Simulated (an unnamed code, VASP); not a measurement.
# TiNb2 (Nb-Ti-Nb stack, (111) layers) in two plane-wave programs, part 2 of 2

One calculation is typed for both programs; each brings its own data sets. How far apart do they land? Of the first pair: The structure shown is the start of the unnamed-code relaxation below; VASP solves that cell, so the two are compared at the walk's first step.

VASP 6.6.1 and the unnamed code.

So far. Step 4 (Differences): The forces differ by 3.0 meV/Å r.m.s., which is 1.9 % of the r.m.s. force of 0.159 eV/Å (both taken over all components). Where the cell holds vacuum, a pressure given here is an average over it and none of the material. Step 5 (unnamed code: relaxation, PBEsol): This is the run of step 2 again, met here at its other cell.

## Step 6: VASP: single point, PBEsol, relaxed cell, pair 2

Level of this step: PBEsol; plane waves and PAW (Nb_sv, Ti_sv) (VASP).

The same cell, functional, mesh and smearing now go to VASP, with its own data sets.

The input, INCAR:

```
SYSTEM = TiNb2
PREC = Accurate
ENCUT = 400
EDIFF = 1E-06
NELM = 120
ISMEAR = 0
SIGMA = 0.1
LREAL = .FALSE.
ALGO = Normal
GGA = PS
NBANDS = 25
LASPH = .TRUE.
LORBIT = 11
LWAVE = .FALSE.
LCHARG = .FALSE.
ISIF = 2
LDIPOL = .TRUE.
IDIPOL = 3
DIPOL = 0.5 0.5 0.237
LVHAR = .TRUE.
GGA_COMPAT = .FALSE.
NELMDL = -8
KPAR = 2
```

The input, POSCAR:

```
TiNb2
1.0
    2.7974279191      0.0000027631      0.0000000000
   -1.3987163524      2.4226422617      0.0000000000
    0.0000000000      0.0000000000     33.3453454395
Nb Ti
2 1
Direct
    0.0000000000      0.0000000000      0.1638673285
    0.6666666667      0.3333333333      0.3091423162
    0.3333333333      0.6666666667      0.2365048224
```

The input, KPOINTS:

```
Automatic mesh
0
Gamma
12 12 1
0 0 0
```

Potentials, in the order of the species: Nb_sv and Ti_sv (PBE family, release 64).

Launch:

```sh
mpirun -np 2 vasp_std
```

Numbers of over 12 decimals in the logs are rounded to 6 here.

Log:

```text
[banner, memory and clock lines left out]
running    2 mpi-ranks, on    1 nodes
[...]
[... a notice as in an earlier step ...]

 LDA part: xc-table for (Slater+PW92), standard interpolation
 POSCAR, INCAR and KPOINTS ok, starting setup
[...]
entering main loop
       N       E                     dE             d eps       ncg     rms          rms(c)
DAV:   1     0.293204368342E+03    0.29320E+03   -0.19950E+04  1374   0.110E+03
DAV:   2     0.103373690517E+02   -0.28287E+03   -0.27764E+03  1173   0.387E+02
DAV:   3    -0.263225754957E+02   -0.36660E+02   -0.35867E+02  1754   0.994E+01
DAV:   4    -0.301426956108E+02   -0.38201E+01   -0.37473E+01  1463   0.308E+01
[...]
DAV:  23    -0.276594067665E+02   -0.14054E-04   -0.53053E-07   714   0.444E-03    0.753E-04
DAV:  24    -0.276594177439E+02   -0.10977E-04   -0.44429E-07   731   0.301E-03    0.109E-03
DAV:  25    -0.276594183005E+02   -0.55665E-06   -0.50213E-08   583   0.222E-03
   1 F= -.27659418E+02 E0= -.27646225E+02  d E =-.263872E-01
```

OUTCAR, selected parts (step 6):

```text
  Total       -0.3184461     -0.3184461     -0.3149419     -0.0000000      0.0000000     -0.0000000
  in kB       -2.2576825     -2.2576825     -2.2328387     -0.0000000      0.0000000     -0.0000000
  external PRESSURE =      -2.2494012 kB  Pullay stress =       0.0000000 kB

 POSITION                                       TOTAL-FORCE (eV/Angst)
 -----------------------------------------------------------------------------------
      0.00000      0.00000      5.46421         0.000000     -0.000000      0.006984
      1.39871      0.80755     10.30846         0.000000      0.000000     -0.006984
     -0.00000      1.61510      7.88634        -0.000000      0.000000      0.000000
 -----------------------------------------------------------------------------------
    total drift:                                0.000000      0.000000     -0.000095

  FREE ENERGIE OF THE ION-ELECTRON SYSTEM (eV)
  ---------------------------------------------------
  free  energy   TOTEN  =       -27.6594183005 eV

  energy  without entropy=      -27.6330310671  energy(sigma->0) =      -27.64622468

[... 1 part as in an earlier step ...]

[... 2 further parts left out ...]
[key lines of the parts left out:]
E-fermi :  -1.3867
```

The run ends at a pressure of -0.22 GPa, with forces up to 0.0070 eV/Å.

## Step 7: Side by side

The largest component of a force difference here is 8 meV/Å. Where the cell holds vacuum, a pressure given here is an average over it and none of the material.

## Step 8: unnamed code: zone-centre phonons, PBEsol

Second derivatives magnify differences that forces hide, and they need a tight electronic threshold.

The cell is taken from a series of runs on this material, whose earlier steps may have relaxed, scaled, displaced or heated it; both programs get it as it stands.

The input, input.yaml:

```yaml
crystal:
  lattice:
    - [2.7952896671, 2.761e-06, 0.0]
    - [-1.3976472246, 2.4207904822, 0.0]
    - [0.0, 0.0, 33.3453454395]
  atoms:
    - { symbol: Nb, position: [0.0, 0.0, 0.1637815898] }
    - { symbol: Ti, position: [0.3333333333, 0.6666666667, 0.2365048224] }
    - { symbol: Nb, position: [0.6666666667, 0.3333333333, 0.3092280549] }
  periodic: [true, true, false]
kpoints:
  mp_grid: { grid: [6, 6, 1] }
hamiltonian:
  xc: pbesol
  pseudopotentials: { kind: paw, paw: { folder: soft_1 }, xc_functional: pbe }
scf:
  occupations: { method: methfessel_paxton, width: 0.2 }
output:
  eigenvalues: true
phonons:
  method: dfpt
  qmesh: [2, 2, 1]
  temperatures: { t_max: 1000, t_step: 50 }
  qpath:
    path:
      - [0.0, 0.0, 0.0]
      - [0.5, 0.0, 0.0]
      - [0.33333333, 0.33333333, 0.0]
      - [0.0, 0.0, 0.0]
    npoints: 10
```

Launch:

```sh
dft run input.yaml --threads 4 --pin off --max-ram 12288MiB --backend cpu --events-out ev --progress --plain --runs-dir out
```

Log:

```text
[...]
largest difference from the sums on the solved wave vectors: F 2.40e-1 eV, S 3.39e-4 and C_V 9.95e-5 eV/K
  zero-point energy: 0.076925 eV/cell   skipped modes (ω ≤ 0): 54, of them read as no rigid motion or as one in doubt: 51 (5.917e-1 modes/cell left out, lowest -79.94 cm⁻¹)   left out of the sums: 6.62e-2 of the cell's modes: C_V's classical limit lies that fraction below 3 k_B per atom; for a crystal, a wire or a layer, F and S can be off by more, and a phonons.interpolated_qmesh denser along its periods is the remedy for the sampling
[key lines of the parts left out:]
SCF converged after 16 iterations
Free energy (F): -11462.409878 eV
Fermi energy:    -5.097103 eV
```

Elapsed: 68 s, on 4 threads of Arm Neoverse V1, shared host; peak memory 0.9 GiB.

## Step 9: VASP: zone-centre phonons, PBEsol

The same cell, functional, mesh and smearing now go to VASP, with its own data sets.

Edit INCAR of step 6 so:

```diff
@@ -2,7 +2,7 @@
 PREC = Accurate
-ENCUT = 400
-EDIFF = 1E-06
+ENCUT = 500
+EDIFF = 1E-08
 NELM = 120
-ISMEAR = 0
-SIGMA = 0.1
+ISMEAR = 1
+SIGMA = 0.2
 LREAL = .FALSE.
@@ -20,2 +20,3 @@
 LVHAR = .TRUE.
+IBRION = 8
 GGA_COMPAT = .FALSE.
```

The input, POSCAR:

```
TiNb2
1.0
    2.7952896671      0.0000027610      0.0000000000
   -1.3976472246      2.4207904822      0.0000000000
    0.0000000000      0.0000000000     33.3453454395
Nb Ti
2 1
Direct
    0.0000000000      0.0000000000      0.1637815898
    0.6666666667      0.3333333333      0.3092280549
    0.3333333333      0.6666666667      0.2365048224
```

The input, KPOINTS:

```
Automatic mesh
0
Gamma
6 6 1
0 0 0
```

Launch:

```sh
mpirun -np 2 vasp_std
```

Log:

```text
[... set-up lines as in an earlier step ...]
 entering main loop
       N       E                     dE             d eps       ncg     rms          rms(c)
DAV:   1     0.369760021830E+03    0.36976E+03   -0.20685E+04   478   0.128E+03
DAV:   2     0.175739102702E+02   -0.35219E+03   -0.34488E+03   416   0.448E+02
DAV:   3    -0.250076371220E+02   -0.42582E+02   -0.41223E+02   652   0.118E+02
DAV:   4    -0.301367711360E+02   -0.51291E+01   -0.50733E+01   554   0.349E+01
[...]
DAV:  31    -0.277908079502E+02   -0.51034E-07   -0.20213E-10   235   0.197E-04    0.445E-05
DAV:  32    -0.277908079817E+02   -0.31499E-07   -0.13513E-11   219   0.164E-04    0.315E-05
DAV:  33    -0.277908079852E+02   -0.35307E-08    0.26146E-10   211   0.929E-05
   1 F= -.27790808E+02 E0= -.27788417E+02  d E =-.717381E-02
 Linear response reoptimize wavefunctions to high precision
DAV:   1    -0.277908079864E+02   -0.11478E-08    0.27849E-10   211   0.638E-05
DAV:   2    -0.277908079864E+02    0.14552E-10    0.29744E-10   211   0.424E-05
 Linear response DOF=           4
 Linear response progress:
[...]
RMM:  15    -0.507044808970E+00   -0.44623E-06   -0.23088E-06  1518   0.228E-03    0.135E-04
RMM:  16    -0.507044878103E+00   -0.69132E-07   -0.18472E-06  1578   0.210E-03    0.159E-04
RMM:  17    -0.507044894520E+00   -0.16417E-07   -0.35048E-06  1581   0.194E-03    0.144E-04
 first order change of Fermi-energy   0.26534E-02
 force on displaced ion       3 direction 1 :   0.870   0.000   0.000
 Linear response progress:
  Degree of freedom:   4/  4
       N       E                     dE             d eps       ncg     rms          rms(c)
RMM:   1    -0.160148018518E+01   -0.16015E+01    0.22184E+01   551   0.963E+01
RMM:   2    -0.927288631765E+00    0.67419E+00    0.14132E+00   519   0.612E+00    0.280E+00
RMM:   3    -0.238344107897E+02   -0.22907E+02   -0.45762E+00   748   0.117E+01    0.217E+01
RMM:   4    -0.784542631106E+00    0.23050E+02   -0.35663E+00   662   0.934E+00    0.108E+00
[...]
RMM:  36    -0.802971284645E+00   -0.88722E-07   -0.28615E-06   824   0.182E-03    0.145E-04
RMM:  37    -0.802971345043E+00   -0.60398E-07   -0.15550E-06   837   0.178E-03    0.152E-04
RMM:  38    -0.802971377340E+00   -0.32297E-07   -0.24677E-06   810   0.173E-03    0.161E-04
 first order change of Fermi-energy   0.93555E-01
 force on displaced ion       3 direction 3 :   0.000  -0.000  -6.926
 Linear response finished
```

OUTCAR, selected parts (step 9):

```text
  Total       -0.7071718     -0.7071718      0.1965295     -0.0000000      0.0000000      0.0000000
  in kB       -5.0212986     -5.0212986      1.3954645     -0.0000000      0.0000000      0.0000000
  external PRESSURE =      -2.8823776 kB  Pullay stress =       0.0000000 kB

 POSITION                                       TOTAL-FORCE (eV/Angst)
 -----------------------------------------------------------------------------------
      0.00000      0.00000      5.46135         0.000000     -0.000000     -0.052029
      1.39764      0.80693     10.31132        -0.000000      0.000000      0.052029
     -0.00000      1.61386      7.88634        -0.000000      0.000000      0.000000
 -----------------------------------------------------------------------------------
    total drift:                                0.000000     -0.000000     -0.000038

[... 2 further parts left out ...]
```

Energies printed during the response cycles are not total energies of the cell.

## Step 10: Side by side

What differs besides the data sets and the points named for the pairs above, as far as they apply: VASP's run holds the zone centre alone; the cutoff is 420 eV in the unnamed code and 500 eV in VASP. Total energies have different zeros and are not compared.

Both answers:

| quantity | unnamed code | VASP | difference |
| --- | --- | --- | --- |
| frequency 5 of the sorted lists (cm⁻¹) | 0.0 | -37.2 | +37.2 |

That frequency is where the two lists differ most. Here are all the zone-centre modes by rising frequency (cm⁻¹; imaginary ones negative). Three are rigid translations and should lie at zero:

| program | modes |
| --- | --- |
| unnamed code | -79.9, -79.9, -36.5, -36.5, 0.0, 0.0, 0.0, 122.9, 254.6 |
| VASP | -79.0, -79.0, -40.5, -37.2, -37.2, 0.2, 0.2, 123.4, 247.6 |

Not compared: the zone-centre modes one by one (VASP has an acoustic mode far from zero). Where the cell holds vacuum, a pressure given here is an average over it and none of the material.

## Step 11: Outcome

* r.m.s. force difference (single point, PBEsol, start cell, pair 1): 3.0 meV/Å
* r.m.s. force difference (single point, PBEsol, relaxed cell, pair 2): 3.6 meV/Å
* difference in frequency 5 of the sorted lists (zone-centre phonons, PBEsol): 37 cm⁻¹

What this shows: The r.m.s. force difference is 3.6 meV/Å (single point, PBEsol, relaxed cell, pair 2), within the 12 meV/Å picked in this series as the mark of a large difference. What causes the difference of the zone-centre phonons, PBEsol pair stays open here. 1 further pair of this series is not shown here. How closely two codes agree says nothing of how well the functional describes the real material.

## A fault in the set-up: the dipole correction in a response run

The input of VASP's phonon run in step 9 combines linear response (IBRION = 8) with the dipole correction (LDIPOL). VASP doesn't warn of that, but in this version the combination can spoil the modes that move atoms along the normal. The modes show it: a free slab can be moved in any direction at no cost, so three of them must be zero, yet only two lie within 10 cm⁻¹ of zero.

The rerun leaves the dipole correction out. Changes to INCAR:

```diff
-LDIPOL = .TRUE.
-IDIPOL = 3
-DIPOL = 0.5 0.5 0.237
-LVHAR = .TRUE.
```

VASP rounds the bands to 26 for these ranks. The runs of the test:

| run | LDIPOL |
| --- | --- |
| first run | on |
| rerun | off |
| finite displacements | on |

The modes in cm⁻¹, with imaginary ones negative and each column sorted, so that a row need not be the same vibration throughout:

| no. | first run | rerun | finite displacements | unnamed code, unchanged |
| --- | --- | --- | --- | --- |
| 1 | -79.0 | -79.6 | -79.6 | -79.9 |
| 2 | -79.0 | -79.6 | -79.6 | -79.9 |
| 3 | -40.5 | -37.6 | -36.8 | -36.5 |
| 4 | -37.2 | -37.6 | -36.8 | -36.5 |
| 5 | -37.2 | -0.2 | -0.1 | 0.0 |
| 6 | 0.2 | 0.1 | 0.1 | 0.0 |
| 7 | 0.2 | 0.1 | 0.1 | 0.0 |
| 8 | 123.4 | 122.4 | 122.3 | 122.9 |
| 9 | 247.6 | 255.1 | 254.0 | 254.6 |

Finite displacements (IBRION = 6) are an independent check, and do work with the dipole correction. Row by row, the rerun and that check differ by at most 1.1 cm⁻¹. The first run was on 2 MPI ranks of Intel Xeon Platinum 8375C at 2.90GHz (Ice Lake), shared host. The new runs used another build of VASP 6.6.1, on 4 MPI ranks of AMD EPYC (Zen 3) in a virtual machine, shared host.

Row by row, the first run and the rerun differ most at no. 5 (-37.2 against -0.2 cm⁻¹) and no. 9 (247.6 against 255.1 cm⁻¹). Row by row, the rerun and the unnamed code differ by at most 1.2 cm⁻¹. These values supersede the first ones. Other numbers and conclusions above still rest on the first settings, and may be off too.

[Lines on the potential files, build, host, timing and source positions are cut from VASP's logs without a mark.]

[Logs are printed without paths, hosts, clocks, repeated set-up lines and the standing remarks that a program may print on its own settings, such as how far it seeks lower states.]

[Hosts, paths, dates, database ids (printed as entryN), source tags and the programs' standing remarks are cut or masked in the printed files.]

[VASP runs that did not converge can be left out without a line of their own.]
